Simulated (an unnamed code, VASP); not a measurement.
# Cross-check of SnS2 between VASP and the unnamed code, part 2 of 2

One calculation is typed for both programs; each brings its own data sets. How far apart do they land? The cell is taken from a series of runs on this material, whose earlier steps may have relaxed, scaled, displaced or heated it; both programs get it as it stands.

VASP 6.6.1 and the unnamed code.

So far: The structure; VASP: zone-centre phonons, PBE.

## (3) the unnamed code: zone-centre phonons, PBE

Level of this step: the unnamed code beside VASP: Kohn-Sham DFT, plane waves, PBE (unnamed code).

The unnamed code runs on its PAW soft_1 files.

The same cell, functional and mesh now go to the unnamed code, which takes its cutoff from its data sets.

The input, input.yaml:

```yaml
crystal:
  lattice:
    - [3.7014757281, 0.0, 0.0]
    - [-1.8507378641, 3.1094048517, 0.0]
    - [0.0, 0.0, 29.504]
  atoms:
    - { symbol: Sn, position: [0.0, 0.0, 0.3389370933] }
    - { symbol: S, position: [0.3340922109, 0.6681844219, 0.3896942428] }
    - { symbol: S, position: [0.6659077891, 0.3318155781, 0.2881799438] }
  periodic: [true, true, false]
kpoints:
  mp_grid: { grid: [9, 9, 1] }
hamiltonian:
  xc: pbe
  pseudopotentials: { kind: paw, paw: { folder: soft_1 } }
scf:
  occupations: { method: fixed }
output:
  eigenvalues: true
phonons:
  method: dfpt
```

Started as:

```bash
dft run input.yaml --threads 4 --pin off --max-ram 16384MiB --backend cpu --events-out ev --progress --plain --runs-dir out
```

Numbers of over 12 decimals in the logs are rounded to 6 here.

The program printed:

```text
Warning: crystal.symmetry: narrowed to the stabiliser of the run's FFT grids — unitary ops 4 → 2. A phonons.method: dfpt run fills in the rows of the dynamical matrix that it does not solve by its symmetry operations, which is exact only for operations that map its FFT grids onto themselves: filled in by any other, the frequencies could depend on the order in which like atoms are typed, or, by more than the grids' own error, on where the crystal sits among the grids' points. Excluded: 2 operations. The run can therefore solve more perturbations, solve them on more k-points, or both, and cost more. [rest of the remark cut]
Engine: dft, aarch64-unknown-linux-gnu
Pseudopotentials: kind: paw
Pseudopotential: Sn, paw, valence charge 14, recommended cutoff 420 eV (normal), soft_1/Sn.paw
Pseudopotential: S, paw, valence charge 6, recommended cutoff 420 eV (normal), soft_1/S.paw
Functional definition: PBE
  parameter kappa = 0.804
  parameter beta = 0.066725
  exchange = pbe_x(kappa = kappa, mu = beta*pi^2/3)
  correlation = pbe_c(beta = beta)
Crystal: 3 atoms, lattice volume = 339.573 Å³
Basis set: ecut = 420 eV, 6579 PW (Γ), exchange–correlation on 50×50×400 points (8 copies of the dense FFT grid, shifted against one another)
Bands: 17, of which v1, the nominal top of the filled ones, is band 13 counted from 1 (12 counted from 0)
Symmetry: 4 space group operations
k-points: 25 of 81 (irreducible under 2 space group operations, time reversal used)
Non-local potential: Sn, projectors of the file, l = 0: 2, l = 1: 2, l = 2: 2, l = 3: 1
Non-local potential: S, projectors of the file, l = 0: 2, l = 1: 2, l = 2: 1
PAW form: soft (Blöchl's): semilocal exchange-correlation on the pseudo side does not see the compensation charge
PAW one-centre angular grid: Sn, 590 points (default); XC on 64 Gauss nodes
PAW one-centre angular grid: S, 110 points (default); XC on 64 Gauss nodes
Initial density: superposition of atomic densities (neutral atoms: chi_scale 0, normalization atom)
Initial wavefunctions: pseudopotential atomic-orbital guess
Functional: x = pbe(κ = 0.804, μ = 0.219515), c = pbe(β = 0.066725)
SCF iter   1: F=—  HF=-7830.049160 eV  |F-HF|=—  |Δ(HF+E_count)|=         —  Δρ=1.81e-2  dr2=1.77e0  ethr=3.10e-3  ⟨swp⟩=8.1  Hψ=2779  notcnv=0  defer=44
preconditioner: auto → none  [insulator: Δε(μ)=1.918 eV  Ē_g=15.629 eV  n_scr=16 (ndim 8)  ℏωp=10.3 eV  f_vac=0.762  ε∞_Penn≈1.4]
SCF iter   2: F=—  HF=-7829.617177 eV  |F-HF|=—  |Δ(HF+E_count)|=   4.32e-1  Δρ=8.56e-3  dr2=3.97e-1  ethr=3.10e-3  ⟨swp⟩=5.0  Hψ=1409  notcnv=0  defer=42
SCF iter   3: F=—  HF=-7829.537646 eV  |F-HF|=—  |Δ(HF+E_count)|=   7.95e-2  Δρ=4.38e-3  dr2=6.78e-2  ethr=1.53e-3  ⟨swp⟩=4.6  Hψ=993  notcnv=0  defer=48
SCF iter   4: F=—  HF=-7829.530883 eV  |F-HF|=—  |Δ(HF+E_count)|=   6.76e-3  Δρ=1.82e-3  dr2=7.68e-3  ethr=2.61e-4  ⟨swp⟩=3.8  Hψ=957  notcnv=0  defer=50
SCF iter   5: F=—  HF=-7829.530846 eV  |F-HF|=—  |Δ(HF+E_count)|=   3.75e-5  Δρ=3.50e-4  dr2=2.81e-4  ethr=2.95e-5  ⟨swp⟩=3.8  Hψ=756  notcnv=0  defer=50
SCF iter   6: F=—  HF=-7829.530958 eV  |F-HF|=—  |Δ(HF+E_count)|=   1.12e-4  Δρ=6.47e-5  dr2=1.07e-5  ethr=1.08e-6  ⟨swp⟩=2.8  Hψ=905  notcnv=0  defer=50
SCF iter   7: F=—  HF=-7829.530961 eV  |F-HF|=—  |Δ(HF+E_count)|=   2.80e-6  Δρ=3.38e-5  dr2=3.82e-6  ethr=4.11e-8  ⟨swp⟩=3.3  Hψ=982  notcnv=0  defer=50
SCF iter   8: F=—  HF=-7829.530961 eV  |F-HF|=—  |Δ(HF+E_count)|=   2.43e-7  Δρ=1.53e-5  dr2=7.28e-7  ethr=1.47e-8  ⟨swp⟩=2.5  Hψ=718  notcnv=0  defer=50
SCF iter   9: F=—  HF=-7829.530943 eV  |F-HF|=—  |Δ(HF+E_count)|=   1.77e-5  Δρ=2.87e-6  dr2=2.10e-8  ethr=2.80e-9  ⟨swp⟩=2.4  Hψ=782  notcnv=0  defer=50
SCF iter  10: F=—  HF=-7829.530943 eV  |F-HF|=—  |Δ(HF+E_count)|=   1.27e-8  Δρ=9.52e-7  dr2=2.54e-9  ethr=8.09e-11  ⟨swp⟩=3.3  Hψ=962  notcnv=0  defer=50
SCF iter  11: F=-7829.530943 eV  HF=-7829.530943 eV  |F-HF|=7.46e-11  |Δ(HF+E_count)|=   1.65e-9  Δρ=1.53e-7  dr2=8.04e-11  ethr=1.00e-12  ⟨swp⟩=24.5  Hψ=6033  notcnv=0
SCF 1 converged in 11 iterations: F = -7829.530943 eV  dr2 = 8.04e-11
  greatest PAW one-centre occupation: 0.993 electrons in one spin orbital (limit 2), on the Sn atom at site 0 (counted from 0), in its partial waves of l = 2
DFPT response loops at Γ: preconditioner auto → none (the input reference at scf.mixing.eps_inf says where Resta's filter doesn't serve); β = 0.50; Broyden in place of MSR1
SCF converged after 11 iterations
Free energy (F): -7829.530943 eV
Harris-Foulkes:  -7829.530943 eV  (|F-HF|=7.46e-11)
Internal energy: -7829.530943 eV  (E = F + TS)
E sigma→0 (E₀):  -7829.530943 eV
Fermi energy:    -6.672664 eV
--- Per-component energies (eV) ---
  E_band       = -458.426949
  E_kinetic    = 378.708884
  E_local      = -33503.273075  (includes V_loc(G=0)·N_el)
  E_nonlocal   = 214.359359
  E_hartree    = 16521.060251
  E_xc         = -302.162335
  E_vxc        = -243.842458  (∫ρ·V_xc dr)
  E_paw        = -5589.123921  (= ΣΔE_a)
  E_vpaw       = -346.501107  (= ΣTr[D̂ρ^β])
  E_aug_tail   = 0.000295  (compensation charges beyond the density's cutoff)
  E_ewald      = 14450.899599
  E_smearing   = -0.000000  (= −TS)
  E_closure    = -0.000000  (closes the sum)
  Σ components = -7829.530943   (vs F -7829.530943, Δ=0.00e0)
--- Band table (eV; the first three rows and the last of 25) ---
  k-point 0: bands = [... 9 lower, -7.2285, -7.0779, -6.8556, -6.7181, -4.2498, -2.8366, -1.3634, -1.0248]
  k-point 1: bands = [... 9 lower, -7.6264, -7.6105, -7.2698, -6.7814, -3.8284, -2.3275, -1.1910, -1.0594]
  k-point 2: bands = [... 9 lower, -8.2308, -8.2206, -7.4678, -6.8529, -4.0173, -1.9655, -0.5398, -0.5143]
  k-point 24: bands = [... 9 lower, -9.7283, -8.7409, -7.8234, -7.0437, -3.8946, -1.1086, -0.4022, 0.2231]
--- Phonons (Γ-DFPT): 9 representative perturbations + reference, on 25 of 81 k-points (Σ response iterations 40) ---
  ASR residual: 4.186e-4 → 0.000e0 eV/Å²; symmetrization residual: 8.053e-6 eV/Å²
  The last average, over the group as it would stand without the narrowing to the FFT grids, took up to 1.294e-6 eV/Å² of the zone centre's force constants
  ASR residual per site (eV/Å²): 4.19e-4 6.03e-5 5.78e-5
  Γ frequencies (cm⁻¹): 0.00 0.00 0.00 186.01 191.43 192.36 207.31 303.75 353.98
  non-analytic LO–TO correction: not included (Born effective charges unavailable; polar crystals: no LO–TO splitting at Γ)
```

Elapsed: 35 s, on 4 threads of Arm Neoverse V2, shared host; peak memory 0.96 GiB.

Reading the cycles: dr2 is the Hartree energy of the density residual (eV), the measure of convergence; HF is the Harris–Foulkes estimate of the energy, which meets the free energy F at convergence.

## (4) Side by side

Known differences besides the potentials themselves: fixed occupations in the unnamed code, narrow Gaussian smearing in VASP; the unnamed code cuts the interaction across the vacuum, VASP repeats the sheet with a dipole correction (LDIPOL); the cutoff is 420 eV in the unnamed code and 500 eV in VASP. Total energies have different zeros and are not compared.

The two programs side by side:

```
                              quantity  unnamed  VASP  difference
frequency 1 of the sorted lists (cm⁻¹)     0.0  -54.3       +54.3
```

That frequency is where the two lists differ most. Here are all the zone-centre modes by rising frequency (cm⁻¹; imaginary ones negative). Three are rigid translations and should lie at zero:

```
program                                                        modes
 unnamed     0.0, 0.0, 0.0, 186.0, 191.4, 192.4, 207.3, 303.8, 354.0
   VASP  -54.3, -0.6, -0.3, 184.7, 190.3, 191.3, 205.6, 304.2, 372.2
```

Not compared: the zone-centre modes one by one (VASP has an acoustic mode far from zero). Where the cell holds vacuum, a pressure given here is an average over it and none of the material.

## (5) Outcome

```
difference in frequency 1 of the sorted lists (zone-centre phonons, PBE) : 54 cm⁻¹
```

What this shows: The difference in frequency 1 of the sorted lists is 54 cm⁻¹ (zone-centre phonons, PBE). What causes the difference of the zone-centre phonons, PBE pair stays open here. Such differences can come from data sets, numerical settings and the points named under the comparisons, not from the functional's error against experiment.

## Correction: the dipole correction in a response run

The run discussed here is from an earlier part, so its input isn't shown above.

The input of VASP's phonon run of SnS2 at PBE combines linear response (IBRION = 8) with the dipole correction (LDIPOL). VASP doesn't warn of that, but in this version the combination can spoil the modes that move atoms along the normal. The modes show it: a free slab can be moved in any direction at no cost, so three of them must be zero, yet only two lie within 10 cm⁻¹ of zero.

The rerun leaves the dipole correction out. Changes to INCAR:

```diff
-LDIPOL = .TRUE.
-IDIPOL = 3
-DIPOL = 0.5 0.5 0.339
-LVHAR = .TRUE.
-KPAR = 2
+KPAR = 4
```

KPAR shares the k points among the ranks. The runs side by side:

| run | LDIPOL |
| --- | --- |
| first run | on |
| rerun | off |
| finite displacements | on |

The modes in cm⁻¹, with imaginary ones negative and each column sorted, so that a row need not be the same vibration throughout:

| no. | first run | rerun | finite displacements | unnamed code, unchanged |
| --- | --- | --- | --- | --- |
| 1 | -54.3 | -0.6 | -0.4 | 0.0 |
| 2 | -0.6 | -0.3 | -0.1 | 0.0 |
| 3 | -0.3 | -0.2 | 0.0 | 0.0 |
| 4 | 184.7 | 184.7 | 184.8 | 186.0 |
| 5 | 190.3 | 190.3 | 190.1 | 191.4 |
| 6 | 191.3 | 191.3 | 191.1 | 192.4 |
| 7 | 205.6 | 205.5 | 205.8 | 207.3 |
| 8 | 304.2 | 304.0 | 303.9 | 303.8 |
| 9 | 372.2 | 354.6 | 355.1 | 354.0 |

Finite displacements (IBRION = 6) are an independent check, and do work with the dipole correction. Row by row, the rerun and that check differ by at most 0.5 cm⁻¹. The first run was on 2 MPI ranks of AMD EPYC 9R45 (Zen 5), shared host. The new runs used another build of VASP 6.6.1, on 4 MPI ranks of AMD EPYC (Zen 4) in a virtual machine, shared host.

Row by row, the first run and the rerun differ most at no. 1 (-54.3 against -0.6 cm⁻¹) and no. 9 (372.2 against 354.6 cm⁻¹). Row by row, the rerun and the unnamed code differ by at most 1.9 cm⁻¹. These values supersede the first ones. Other numbers and conclusions above still rest on the first settings, and may be off too.

[Lines on the potential files, build, host, timing and source positions are cut from VASP's logs without a mark.]

[Logs are printed without paths, hosts, clocks, repeated set-up lines and the standing remarks that a program may print on its own settings, such as how far it seeks lower states.]

[Hosts, paths, dates, database ids (printed as entryN), source tags and the programs' standing remarks are cut or masked in the printed files.]

[VASP runs that did not converge can be left out without a line of their own.]
